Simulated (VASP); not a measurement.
Al2GaP2:

```
CELL_PARAMETERS angstrom
3.86791 0.00000 0.00000
0.00000 3.86791 0.00000
0.00000 0.00000 6.77954
ATOMIC_POSITIONS crystal
Al 0.00000 0.00000 0.47736
Al 0.50000 0.50000 0.13655
Ga 0.50000 0.50000 0.40326
P 0.00000 0.00000 0.05191
P 0.50000 0.50000 0.85074
```

* Program: VASP 6.6.1
* Task: relaxation of cell and atoms
* Functional: PBE
* Potentials or basis: VASP PAW PBE potentials, release 64 (Al, Ga_d, P)
* Cutoff: 600 eV
* k mesh: 4 × 4 × 4
* Occupations: gaussian, width 0.1 eV
* Spin: no spin polarisation

At the start: pressure 14.8 GPa; volume 20.29 Å³/atom.

**Question.** How do energy, volume and symmetry change on relaxing?

**Answer.** Over 32 steps the energy falls by 1315.1 meV/atom and the volume is 19.97 Å³/atom (-1.5 %); space group P4mm (No. 99, to 0.05 Å).

The path:
```tsv
step	energy change (eV)	largest force (eV/Å)	pressure (GPa)	volume (Å³)
1	0.0000	15.3116	14.75	101.43
2	-4.1575	0.8919	-7.37	126.12
3	-4.1935	0.8335	-7.42	125.09
4	-4.2315	0.7613	-7.45	124.07
5	-4.5611	1.3450	-5.84	113.30
6	-5.0199	1.1261	-2.81	102.18
7	-5.1332	0.8675	1.09	94.51
8	-5.2404	0.7136	0.93	93.97
9	-5.2765	0.9119	1.33	93.45
10	-5.3925	1.0733	0.30	95.20
11	-5.5027	0.8369	-0.90	100.44
12	-5.5212	0.8975	-1.03	98.60
13	-5.6110	0.7479	-0.94	98.97
14	-5.7048	0.7129	-0.05	99.84
15	-5.8347	0.8743	-0.33	100.18
16	-5.9007	1.4532	0.29	100.54
17	-6.0520	1.4210	-0.90	101.01
18	-6.1065	1.3598	-1.50	101.38
19	-6.2474	0.9012	-0.57	99.91
20	-6.3152	0.8181	1.18	98.07
21	-6.3162	0.7301	0.90	98.31
22	-6.3741	0.6377	0.72	98.88
23	-6.4758	0.4484	0.33	100.56
24	-6.5160	0.4747	-0.78	101.54
25	-6.5160	0.4779	-0.79	101.55
26	-6.5356	0.3445	-0.28	100.64
27	-6.5482	0.3115	0.52	99.22
28	-6.5640	0.2994	0.36	99.52
29	-6.5687	0.3186	0.26	99.77
30	-6.5728	0.1333	-0.54	100.62
31	-6.5746	0.0732	-0.24	100.31
32	-6.5753	0.0036	0.05	99.87
```

Final structure:
```yaml
crystal:
  lattice:
    - [3.36668, 0.00000, 0.00000]
    - [0.00000, 3.36668, 0.00000]
    - [0.00000, 0.00000, 8.81122]
  atoms:
    - { symbol: Al, position: [0.00000, 0.00000, 0.40429] }
    - { symbol: Al, position: [0.50000, 0.50000, 0.05417] }
    - { symbol: Ga, position: [0.50000, 0.50000, 0.53298] }
    - { symbol: P, position: [0.00000, 0.00000, 0.13526] }
    - { symbol: P, position: [0.50000, 0.50000, 0.79313] }
```

Caveat: the k points lie up to 0.47 Å⁻¹ apart in the final cell; the bands computed are all filled at some k points, so no gap is given.

Cost: the PBE cell relaxation behind this (5 atoms in its input) took 5.2 min on one MPI rank of Intel Xeon 6975P-C (Granite Rapids). The command was `mpirun -np 1 vasp_std > vasp.out`. The host was shared, so the time is rough.

Checking the settings:

The output of the VASP run above holds a warning:

```
Your highest band is occupied at some k-points! Unless you are
performing a calculation for an insulator or semiconductor, without
unoccupied bands, you have included TOO FEW BANDS!! Please increase
the parameter NBANDS in file INCAR to ensure that the highest band
is unoccupied at all k-points. It is always recommended to include
a few unoccupied bands to accelerate the convergence of
molecular-dynamics runs (even for insulators or semiconductors),
since the presence of unoccupied bands improves wavefunction
prediction and helps to suppress 'band-crossings'.
```

With 18 bands the highest one wasn't always empty. A run without an empty band can't tell whether further states should be occupied, and if they should, its results are off.

The run was repeated with this line in the INCAR, all else as before:

```
NBANDS = 26
```

The warning no longer appears.

|  | first run | second run |
| --- | --- | --- |
| relaxed volume per atom (Å³) | 19.97 | 19.96 |
| relaxed length of the first cell vector (Å) | 3.367 | 3.365 |
| relaxed length of the third cell vector (Å) | 8.811 | 8.816 |

Here the values hardly move, which could only be known by checking.

Both runs used VASP 6.6.1, the later one in a build with local bug fixes. The second took 8.7 min on one core of an Intel Xeon 6975P-C, on a shared host.
